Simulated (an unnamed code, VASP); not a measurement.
# Mo2C: VASP beside the unnamed code, part 2 of 2

One calculation is typed for both programs; each brings its own data sets. How far apart do they land? The cell is taken from a series of runs on this material, whose earlier steps may have relaxed, scaled, displaced or heated it; both programs get it as it stands.

VASP 6.6.1 and the unnamed code.

So far: The structure; the unnamed code: zone-centre phonons, PBEsol.

## Step 3: VASP: zone-centre phonons, PBEsol

Level of this step: PBEsol; plane waves and PAW (C, Mo_sv) (VASP).

The same cell, functional, mesh and smearing now go to VASP, with its own data sets.

Lines of VASP's logs that name or quote its potential files are left out.

File INCAR:

```
SYSTEM = Mo2C
PREC = Accurate
ENCUT = 600
EDIFF = 1E-08
NELM = 120
ISMEAR = 1
SIGMA = 0.2
LREAL = .FALSE.
ALGO = Normal
GGA = PS
NBANDS = 22
LASPH = .TRUE.
LORBIT = 11
LWAVE = .FALSE.
LCHARG = .FALSE.
ISIF = 2
LDIPOL = .TRUE.
IDIPOL = 3
DIPOL = 0.5 0.5 0.35
LVHAR = .TRUE.
IBRION = 8
GGA_COMPAT = .FALSE.
NELMDL = -8
KPAR = 2
```

File POSCAR:

```
Mo2C
1.0
    2.9894979163      0.0000000000      0.0000000000
   -1.4947489582      2.5889811401      0.0000000000
    0.0000000000      0.0000000000     28.6000000000
C Mo
1 2
Direct
    0.0000000000      0.0000000000      0.3496503497
    0.3333333333      0.6666666667      0.3895776778
    0.6666666667      0.3333333333      0.3097230216
```

File KPOINTS:

```
Automatic mesh
0
Gamma
18 18 1
0 0 0
```

The projector-augmented-wave data sets are C and Mo_sv (PBE family, release 64).

On the command line:

```
mpirun -np 2 vasp_std
```

Numbers of over 12 decimals in the logs are rounded to 6 here.

The program printed:

```text
[banner, memory and clock lines left out]
running    2 mpi-ranks, on    1 nodes
 distrk:  each k-point on    1 cores,    2 groups
 distr:  one band on    1 cores,    1 groups

 POSCAR found type information on POSCAR C Mo
 POSCAR found :  2 types and       3 ions
|                                                                             |
|               ----> ADVICE to this user running VASP <----                  |
|                                                                             |
|     You enforced a specific xc type in the INCAR file but a different       |
|     [... a line on the potential file left out ...]
|     I HOPE YOU KNOW WHAT YOU ARE DOING!                                     |
|                                                                             |

 LDA part: xc-table for (Slater+PW92), standard interpolation
 POSCAR, INCAR and KPOINTS ok, starting setup
 FFT: planning ... GRIDC
 FFT: planning ... GRID_SOFT
 FFT: planning ... GRID
 WAVECAR not read
 entering main loop
       N       E                     dE             d eps       ncg     rms          rms(c)
DAV:   1     0.271110734413E+03    0.27111E+03   -0.19197E+04  2236   0.130E+03
DAV:   2    -0.217954081980E+02   -0.29291E+03   -0.28501E+03  2194   0.332E+02
DAV:   3    -0.354727826998E+02   -0.13677E+02   -0.13053E+02  1988   0.648E+01
DAV:   4    -0.359354318071E+02   -0.46265E+00   -0.44964E+00  2116   0.107E+01
DAV:   5    -0.359482727159E+02   -0.12841E-01   -0.12816E-01  1956   0.157E+00
DAV:   6    -0.359488818187E+02   -0.60910E-03   -0.60897E-03  2262   0.284E-01
DAV:   7    -0.359488858324E+02   -0.40137E-05   -0.40136E-05  1998   0.279E-02
DAV:   8    -0.359488859874E+02   -0.15502E-06   -0.15476E-06  2270   0.418E-03    0.375E+01
DAV:   9    -0.308702460027E+02    0.50786E+01   -0.27370E+01  1778   0.340E+01    0.694E+00
DAV:  10    -0.306976680950E+02    0.17258E+00   -0.11957E+00  1904   0.822E+00    0.474E+00
DAV:  11    -0.306514743567E+02    0.46194E-01   -0.19013E-01  1994   0.244E+00    0.459E-01
DAV:  12    -0.306477085763E+02    0.37658E-02   -0.16983E-02  1952   0.689E-01    0.206E-01
DAV:  13    -0.306475015606E+02    0.20702E-03   -0.19127E-03  2024   0.338E-01    0.844E-02
DAV:  14    -0.306477820695E+02   -0.28051E-03   -0.18751E-04  2114   0.631E-02    0.447E-02
[...]
DAV:  21    -0.306491701805E+02   -0.62451E-05   -0.88362E-08  1904   0.101E-03    0.645E-04
DAV:  22    -0.306491903464E+02   -0.20166E-04   -0.89146E-07  1584   0.168E-03    0.455E-04
DAV:  23    -0.306491965296E+02   -0.61832E-05   -0.26092E-07  1650   0.117E-03    0.410E-04
DAV:  24    -0.306491986814E+02   -0.21518E-05   -0.63016E-08  1616   0.664E-04    0.652E-05
DAV:  25    -0.306491992015E+02   -0.52013E-06   -0.10714E-08  1406   0.230E-04    0.272E-05
DAV:  26    -0.306491993517E+02   -0.15021E-06   -0.27227E-09  1290   0.120E-04    0.123E-05
DAV:  27    -0.306491993797E+02   -0.27985E-07   -0.33673E-10  1254   0.728E-05    0.123E-05
DAV:  28    -0.306491993815E+02   -0.17917E-08    0.32890E-10  1216   0.432E-05
   1 F= -.30649199E+02 E0= -.30648605E+02  d E =-.178376E-02
 Linear response reoptimize wavefunctions to high precision
DAV:   1    -0.306491993808E+02    0.70895E-09    0.41622E-10  1216   0.232E-05
DAV:   2    -0.306491993808E+02    0.36380E-11    0.45993E-10  1198   0.902E-06
 Linear response DOF=           4
 Linear response progress:
  Degree of freedom:   1/  4
       N       E                     dE             d eps       ncg     rms          rms(c)
RMM:   1    -0.127235754978E+00   -0.12724E+00    0.12640E-02  8663   0.187E+00
RMM:   2    -0.116266984088E+00    0.10969E-01   -0.12532E-02  6171   0.465E-01    0.306E-01
RMM:   3    -0.116641559527E+00   -0.37458E-03   -0.17488E-03  6257   0.190E-01    0.164E-01
RMM:   4    -0.117541866031E+00   -0.90031E-03   -0.81715E-04  6357   0.137E-01    0.198E-02
RMM:   5    -0.117415541262E+00    0.12632E-03   -0.47690E-05  6586   0.376E-02    0.468E-03
RMM:   6    -0.117410537312E+00    0.50040E-05   -0.54782E-06  7486   0.925E-03    0.188E-03
RMM:   7    -0.117404330058E+00    0.62073E-05   -0.35721E-07  6579   0.245E-03    0.385E-04
RMM:   8    -0.117409384710E+00   -0.50547E-05   -0.50529E-08  7397   0.948E-04    0.160E-04
RMM:   9    -0.117409817428E+00   -0.43272E-06    0.92917E-10  7575   0.287E-04    0.226E-05
RMM:  10    -0.117410047083E+00   -0.22965E-06   -0.96465E-10  7216   0.779E-05    0.942E-06
RMM:  11    -0.117410003928E+00    0.43155E-07   -0.72971E-10  7577   0.286E-05    0.558E-06
RMM:  12    -0.117410044464E+00   -0.40536E-07   -0.14745E-09  7304   0.114E-05    0.834E-07
RMM:  13    -0.117410035847E+00    0.86170E-08   -0.66446E-10  6672   0.395E-06    0.296E-07
 first order change of Fermi-energy   0.24078E-02
 force on displaced ion       1 direction 1 : -17.423   0.000   0.000
 Linear response progress:
  Degree of freedom:   2/  4
       N       E                     dE             d eps       ncg     rms          rms(c)
RMM:   1    -0.159689973323E+00   -0.15969E+00   -0.59480E-02  4476   0.216E+00
RMM:   2    -0.147565002455E+00    0.12125E-01   -0.14907E-02  2535   0.635E-01    0.799E-01
RMM:   3    -0.207053809245E+00   -0.59489E-01   -0.74403E-02  3104   0.101E+00    0.136E+00
[... 11 lines left out ...]
RMM:  15    -0.138504125677E+00    0.12066E-05    0.60852E-08  2679   0.252E-04    0.836E-05
RMM:  16    -0.138503805248E+00    0.32043E-06    0.17655E-08  2882   0.131E-04    0.368E-05
RMM:  17    -0.138503549317E+00    0.25593E-06   -0.96468E-09  2932   0.967E-05    0.110E-05
RMM:  18    -0.138503543937E+00    0.53804E-08    0.15749E-08  2903   0.375E-05    0.928E-06
 first order change of Fermi-energy  -0.28581E-01
 force on displaced ion       1 direction 3 :  -0.000   0.000   0.251
 Linear response progress:
  Degree of freedom:   3/  4
       N       E                     dE             d eps       ncg     rms          rms(c)
RMM:   1    -0.759193128070E+00   -0.75919E+00    0.37470E+00  7408   0.208E+01
RMM:   2    -0.552255045823E+00    0.20694E+00   -0.30683E-01 10445   0.396E+00    0.219E-01
RMM:   3    -0.551111482435E+00    0.11436E-02   -0.11404E-02 14546   0.619E-01    0.128E-01
RMM:   4    -0.549687213649E+00    0.14243E-02   -0.18431E-03 15585   0.228E-01    0.393E-02
RMM:   5    -0.549583538702E+00    0.10367E-03   -0.29878E-04 16728   0.764E-02    0.801E-03
RMM:   6    -0.549689285787E+00   -0.10575E-03   -0.18055E-04 15212   0.303E-02    0.840E-03
RMM:   7    -0.549707985095E+00   -0.18699E-04   -0.24716E-04 15173   0.161E-02    0.307E-03
RMM:   8    -0.549805420616E+00   -0.97436E-04   -0.19469E-04 13752   0.123E-02    0.133E-03
RMM:   9    -0.549799527513E+00    0.58931E-05   -0.10288E-04 14969   0.549E-03    0.213E-04
RMM:  10    -0.549798803812E+00    0.72370E-06   -0.68687E-05 16963   0.289E-03    0.135E-04
RMM:  11    -0.549798555644E+00    0.24817E-06   -0.43615E-05 15704   0.166E-03    0.112E-04
RMM:  12    -0.549800140190E+00   -0.15845E-05   -0.27999E-05 15374   0.112E-03    0.529E-05
RMM:  13    -0.549801581136E+00   -0.14409E-05   -0.17586E-05 15877   0.719E-04    0.281E-05
RMM:  14    -0.549802438043E+00   -0.85691E-06   -0.10841E-05 15884   0.464E-04    0.105E-05
[...]
RMM:  19    -0.549802930462E+00   -0.57482E-07   -0.13117E-06 15787   0.569E-05    0.570E-06
RMM:  20    -0.549802917944E+00    0.12517E-07   -0.85634E-07 14246   0.377E-05    0.794E-06
RMM:  21    -0.549803029626E+00   -0.11168E-06   -0.58295E-07 14556   0.321E-05    0.374E-06
RMM:  22    -0.549803019558E+00    0.10068E-07   -0.36902E-07 15354   0.191E-05    0.438E-06
RMM:  23    -0.549803059419E+00   -0.39861E-07   -0.25509E-07 15274   0.150E-05    0.264E-06
RMM:  24    -0.549803082096E+00   -0.22677E-07   -0.16357E-07 15561   0.107E-05    0.161E-06
RMM:  25    -0.549803086160E+00   -0.40640E-08   -0.11162E-07 11866   0.721E-06    0.158E-06
RMM:  26    -0.549803086797E+00   -0.63630E-09   -0.77144E-08  9442   0.548E-06    0.170E-06
 first order change of Fermi-energy   0.35284E-03
 force on displaced ion       2 direction 1 :  -9.281   0.002   0.000
 Linear response progress:
  Degree of freedom:   4/  4
       N       E                     dE             d eps       ncg     rms          rms(c)
RMM:   1    -0.105948584939E+01   -0.10595E+01    0.37828E+00  2008   0.205E+01
RMM:   2    -0.880910333643E+00    0.17858E+00   -0.32173E-01  2443   0.406E+00    0.153E+00
RMM:   3    -0.183364565423E+01   -0.95274E+00   -0.10010E+00  3057   0.416E+00    0.589E+00
RMM:   4    -0.757899559663E+00    0.10757E+01   -0.44631E-01  3273   0.294E+00    0.716E-01
RMM:   5    -0.749228067261E+00    0.86715E-02   -0.61242E-02  3635   0.913E-01    0.169E-01
RMM:   6    -0.749705356143E+00   -0.47729E-03   -0.87799E-03  3475   0.387E-01    0.526E-02
RMM:   7    -0.749948834131E+00   -0.24348E-03   -0.18738E-03  3637   0.160E-01    0.221E-02
RMM:   8    -0.749959182833E+00   -0.10349E-04   -0.26678E-04  3202   0.722E-02    0.111E-02
RMM:   9    -0.750026698715E+00   -0.67516E-04   -0.12583E-04  3594   0.332E-02    0.692E-03
RMM:  10    -0.750093061372E+00   -0.66363E-04   -0.34010E-06  3153   0.177E-02    0.488E-03
RMM:  11    -0.750161184732E+00   -0.68123E-04   -0.62663E-06  3299   0.108E-02    0.177E-03
RMM:  12    -0.750179231959E+00   -0.18047E-04   -0.61732E-06  3148   0.704E-03    0.130E-03
RMM:  13    -0.750181439549E+00   -0.22076E-05    0.23680E-06  3086   0.432E-03    0.634E-04
RMM:  14    -0.750168683712E+00    0.12756E-04   -0.11194E-06  3361   0.311E-03    0.854E-04
[...]
RMM:  20    -0.750134415751E+00   -0.10558E-05    0.12097E-07  3132   0.148E-04    0.199E-05
RMM:  21    -0.750135032003E+00   -0.61625E-06   -0.14473E-08  3171   0.836E-05    0.179E-05
RMM:  22    -0.750136444862E+00   -0.14129E-05   -0.10647E-08  3197   0.886E-05    0.139E-05
RMM:  23    -0.750136928469E+00   -0.48361E-06   -0.16169E-09  3242   0.403E-05    0.745E-06
RMM:  24    -0.750137345744E+00   -0.41727E-06    0.26136E-10  2944   0.250E-05    0.338E-06
RMM:  25    -0.750137405704E+00   -0.59960E-07   -0.81299E-09  3071   0.171E-05    0.109E-06
RMM:  26    -0.750137433135E+00   -0.27431E-07   -0.42022E-10  2929   0.107E-05    0.796E-07
RMM:  27    -0.750137433365E+00   -0.23053E-09   -0.32108E-09  2692   0.639E-06    0.597E-07
 first order change of Fermi-energy  -0.83307E+00
 force on displaced ion       2 direction 3 :  -0.000  -0.000 -46.541
 Linear response finished
```

OUTCAR, selected parts (step 3):

```text
ion  position               nearest neighbor table
   1  0.000  0.000  0.350-   2 2.07   3 2.07   3 2.07   2 2.07   3 2.07   2 2.07
   2  0.333  0.667  0.390-   1 2.07   1 2.07   1 2.07   3 2.86   3 2.86   3 2.86
   3  0.667  0.333  0.310-   1 2.07   1 2.07   1 2.07   2 2.86   2 2.86   2 2.86

  LATTYP: Found a hexagonal cell.
 ALAT       =     2.9894979163
 C/A-ratio  =     9.5668238616

 Subroutine GETGRP returns: Found 12 space group operations
 (whereof  6 operations were pure point group operations)

The static configuration has the point symmetry C_3v.
 The point group associated with its full space group is D_3d.

 Found     37 irreducible k-points:

   k-points           NKPTS =     37   k-points in BZ     NKDIM =     37   number of bands    NBANDS=     22

   dimension x,y,z NGX =    24 NGY =   24 NGZ =  240
   dimension x,y,z NGXF=    48 NGYF=   48 NGZF=  480

   ENCUT  =  600.0 eV  44.10 Ry    6.64 a.u.   5.97  5.97 57.12*2*pi/ulx,y,z

   NELECT =      32.0000    total number of electrons

 k-points in reciprocal lattice and weights: Automatic mesh
   0.00000000  0.00000000  0.00000000       0.003
   0.05555556  0.00000000  0.00000000       0.019
   0.11111111  0.00000000  0.00000000       0.019
   0.16666667  0.00000000  0.00000000       0.019
   0.22222222  0.00000000  0.00000000       0.019
   0.27777778  0.00000000  0.00000000       0.019
   0.33333333  0.00000000  0.00000000       0.019
   0.38888889  0.00000000  0.00000000       0.019
   0.44444444  0.00000000  0.00000000       0.019
[...]
0.33333333  0.27777778  0.00000000       0.037
   0.33333333  0.33333333  0.00000000       0.006

 dipolmoment           0.000000      0.000000      0.000000 electrons x Angstroem

 average (electrostatic) potential at core
       1 -57.8008       2 -83.7683       3 -83.7683

  Total       -0.4694883     -0.4694883      0.0377196      0.0000000     -0.0000000      0.0000000
  in kB       -3.3981473     -3.3981473      0.2730136      0.0000000     -0.0000000      0.0000000
  external PRESSURE =      -2.1744270 kB  Pullay stress =       0.0000000 kB

  energy-cutoff  :      600.00
  volume of cell :      221.36
      direct lattice vectors                 reciprocal lattice vectors
     2.989497916  0.000000000  0.000000000     0.334504331  0.193126165  0.000000000
    -1.494748958  2.588981140  0.000000000     0.000000000  0.386252331  0.000000000
     0.000000000  0.000000000 28.600000000     0.000000000  0.000000000  0.034965035

 POSITION                                       TOTAL-FORCE (eV/Angst)
 -----------------------------------------------------------------------------------
      0.00000      0.00000     10.00000        -0.000000     -0.000000      0.000000
     -0.00000      1.72599     11.14192         0.000000     -0.000000      0.036311
      1.49475      0.86299      8.85808         0.000000      0.000000     -0.036311
 -----------------------------------------------------------------------------------
    total drift:                               -0.000000      0.000000      0.000008

 Eigenvectors and eigenvalues of the dynamical matrix
 ----------------------------------------------------

   1 f  =   21.673922 THz   136.181270 2PiTHz  722.964229 cm-1    89.636100 meV
             X         Y         Z           dx          dy          dz
      0.000000  0.000000 10.000000    -0.000000   -0.000000   -0.612608
     -0.000000  1.725987 11.141922     0.000000    0.000000    0.558888
      1.494749  0.862994  8.858078     0.000000    0.000000    0.558888

   2 f  =   19.409814 THz   121.955457 2PiTHz  647.441701 cm-1    80.272504 meV
             X         Y         Z           dx          dy          dz
      0.000000  0.000000 10.000000     0.519606   -0.819153    0.000000
     -0.000000  1.725987 11.141922    -0.092000    0.145037    0.000000
      1.494749  0.862994  8.858078    -0.092000    0.145037   -0.000000

   3 f  =   19.409814 THz   121.955457 2PiTHz  647.441701 cm-1    80.272504 meV
             X         Y         Z           dx          dy          dz
      0.000000  0.000000 10.000000     0.819153    0.519606    0.000000
     -0.000000  1.725987 11.141922    -0.145037   -0.092000    0.000000
      1.494749  0.862994  8.858078    -0.145037   -0.092000    0.000000

   4 f  =    7.254694 THz    45.582586 2PiTHz  241.990540 cm-1    30.002990 meV
             X         Y         Z           dx          dy          dz
      0.000000  0.000000 10.000000    -0.000000   -0.000000    0.000000
     -0.000000  1.725987 11.141922     0.000000    0.000000   -0.707107
      1.494749  0.862994  8.858078    -0.000000   -0.000000    0.707107

   5 f  =    5.005602 THz    31.451126 2PiTHz  166.968915 cm-1    20.701498 meV
             X         Y         Z           dx          dy          dz
      0.000000  0.000000 10.000000    -0.000000   -0.000000   -0.000000
     -0.000000  1.725987 11.141922     0.378763   -0.597108   -0.000000
      1.494749  0.862994  8.858078    -0.378763    0.597108    0.000000

   6 f  =    5.005602 THz    31.451126 2PiTHz  166.968915 cm-1    20.701498 meV
             X         Y         Z           dx          dy          dz
      0.000000  0.000000 10.000000    -0.000000    0.000000    0.000000
     -0.000000  1.725987 11.141922     0.597108    0.378763    0.000000
      1.494749  0.862994  8.858078    -0.597108   -0.378763   -0.000000

   7 f/i=    0.003717 THz     0.023355 2PiTHz    0.123988 cm-1     0.015373 meV
             X         Y         Z           dx          dy          dz
      0.000000  0.000000 10.000000     0.160249   -0.182536    0.000000
     -0.000000  1.725987 11.141922     0.452535   -0.515473    0.000000
      1.494749  0.862994  8.858078     0.452535   -0.515473   -0.000000

   8 f/i=    0.003717 THz     0.023355 2PiTHz    0.123988 cm-1     0.015373 meV
             X         Y         Z           dx          dy          dz
      0.000000  0.000000 10.000000    -0.182536   -0.160249    0.000000
     -0.000000  1.725987 11.141922    -0.515473   -0.452535    0.000000
      1.494749  0.862994  8.858078    -0.515473   -0.452535   -0.000000

   9 f/i=   17.040426 THz   107.068154 2PiTHz  568.407425 cm-1    70.473507 meV
             X         Y         Z           dx          dy          dz
      0.000000  0.000000 10.000000    -0.000000   -0.000000    0.790387
     -0.000000  1.725987 11.141922    -0.000000   -0.000000    0.433179
      1.494749  0.862994  8.858078    -0.000000   -0.000000    0.433179

 ELASTIC MODULI CONTR FROM IONIC RELAXATION (kBar)
 Direction    XX          YY          ZZ          XY          YZ          ZX
 --------------------------------------------------------------------------------
 XX        -301.2321   -299.4073   -320.0959      0.0000     -9.9223      0.0000
 YY        -299.4073   -301.2321   -320.0959      0.0000      9.9223     -0.0000
 ZZ        -320.0959   -320.0959   -341.1745      0.0000     -0.0000      0.0000
 XY           0.0000      0.0000      0.0000     -0.9124     -0.0000    -11.9728
 YZ          -9.9223      9.9223     -0.0000     -0.0000   -107.9053      0.0000
 ZX           0.0000     -0.0000      0.0000    -11.9728      0.0000   -157.1121
 --------------------------------------------------------------------------------

 vacuum level on the upper side and lower side of the slab         2.920         2.920
```

Energies printed during the response cycles are not total energies of the cell. The PAW data sets were made with PBE, which is usual practice but a small mismatch for other functionals.

## Step 4: Side by side

Known differences besides the potentials themselves: the unnamed code cuts the interaction across the vacuum, VASP repeats the sheet with a dipole correction (LDIPOL); the cutoff is 420 eV in the unnamed code and 600 eV in VASP; the unnamed code makes its cores anew for this functional, VASP keeps those of its PBE data sets. Total energies have different zeros and are not compared.

Both answers:

| quantity | unnamed code | VASP | difference |
| --- | --- | --- | --- |
| frequency 1 of the sorted lists (cm⁻¹) | 0.0 | -568.4 | +568.4 |

That frequency is where the two lists differ most. Here are all the zone-centre modes by rising frequency (cm⁻¹; imaginary ones negative). Three are rigid translations and should lie at zero:

| program | modes |
| --- | --- |
| unnamed code | 0.0, 0.0, 0.0, 164.4, 164.4, 240.5, 646.8, 646.8, 655.6 |
| VASP | -568.4, -0.1, -0.1, 167.0, 167.0, 242.0, 647.4, 647.4, 723.0 |

Not compared: the zone-centre modes one by one (VASP has an acoustic mode far from zero). Where the cell holds vacuum, a pressure given here is an average over it and none of the material.

## Step 5: Results

* difference in frequency 1 of the sorted lists (zone-centre phonons, PBEsol): 568 cm⁻¹

What this shows: The difference in frequency 1 of the sorted lists is 568 cm⁻¹ (zone-centre phonons, PBEsol). What causes the difference of the zone-centre phonons, PBEsol pair stays open here. Such differences can come from data sets, numerical settings and the points named under the comparisons, not from the functional's error against experiment.

## A fault in the set-up: the dipole correction in a response run

The input of VASP's phonon run in step 3 combines linear response (IBRION = 8) with the dipole correction (LDIPOL). VASP doesn't warn of that, but in this version the combination can spoil the modes that move atoms along the normal. The modes show it: a free slab can be moved in any direction at no cost, so three of them must be zero, yet only two lie within 10 cm⁻¹ of zero.

The rerun leaves the dipole correction out. Changes to INCAR:

```diff
-LDIPOL = .TRUE.
-IDIPOL = 3
-DIPOL = 0.5 0.5 0.35
-LVHAR = .TRUE.
-KPAR = 2
+KPAR = 4
```

KPAR shares the k points among the ranks. The runs of the test:

| run | LDIPOL |
| --- | --- |
| first run | on |
| rerun | off |
| finite displacements | on |

The modes in cm⁻¹, with imaginary ones negative and each column sorted, so that a row need not be the same vibration throughout:

| no. | first run | rerun | finite displacements | unnamed code, unchanged |
| --- | --- | --- | --- | --- |
| 1 | -568.4 | -0.1 | -0.1 | 0.0 |
| 2 | -0.1 | -0.1 | 0.0 | 0.0 |
| 3 | -0.1 | -0.1 | 0.0 | 0.0 |
| 4 | 167.0 | 167.0 | 164.5 | 164.4 |
| 5 | 167.0 | 167.0 | 164.5 | 164.4 |
| 6 | 242.0 | 242.1 | 241.7 | 240.5 |
| 7 | 647.4 | 647.4 | 647.2 | 646.8 |
| 8 | 647.4 | 647.4 | 647.2 | 646.8 |
| 9 | 723.0 | 656.0 | 656.2 | 655.6 |

Finite displacements (IBRION = 6) are an independent check, and do work with the dipole correction. Row by row, the rerun and that check differ by at most 2.5 cm⁻¹. The first run was on 2 MPI ranks of Intel Xeon Platinum 8559C (Emerald Rapids), shared host. The new runs used another build of VASP 6.6.1, on 4 MPI ranks of AMD EPYC (Zen 4) in a virtual machine, shared host.

Row by row, the first run and the rerun differ most at no. 1 (-568.4 against -0.1 cm⁻¹) and no. 9 (723.0 against 656.0 cm⁻¹). Row by row, the rerun and the unnamed code differ by at most 2.6 cm⁻¹. The new values replace the first ones. The other numbers above are still those of the first settings.

[Lines on the potential files, build, host, timing and source positions are cut from VASP's logs without a mark.]

[Logs are printed without paths, hosts, clocks, repeated set-up lines and the standing remarks that a program may print on its own settings, such as how far it seeks lower states.]

[Hosts, paths, dates, database ids (printed as entryN), source tags and the programs' standing remarks are cut or masked in the printed files.]

[VASP runs that did not converge can be left out without a line of their own.]
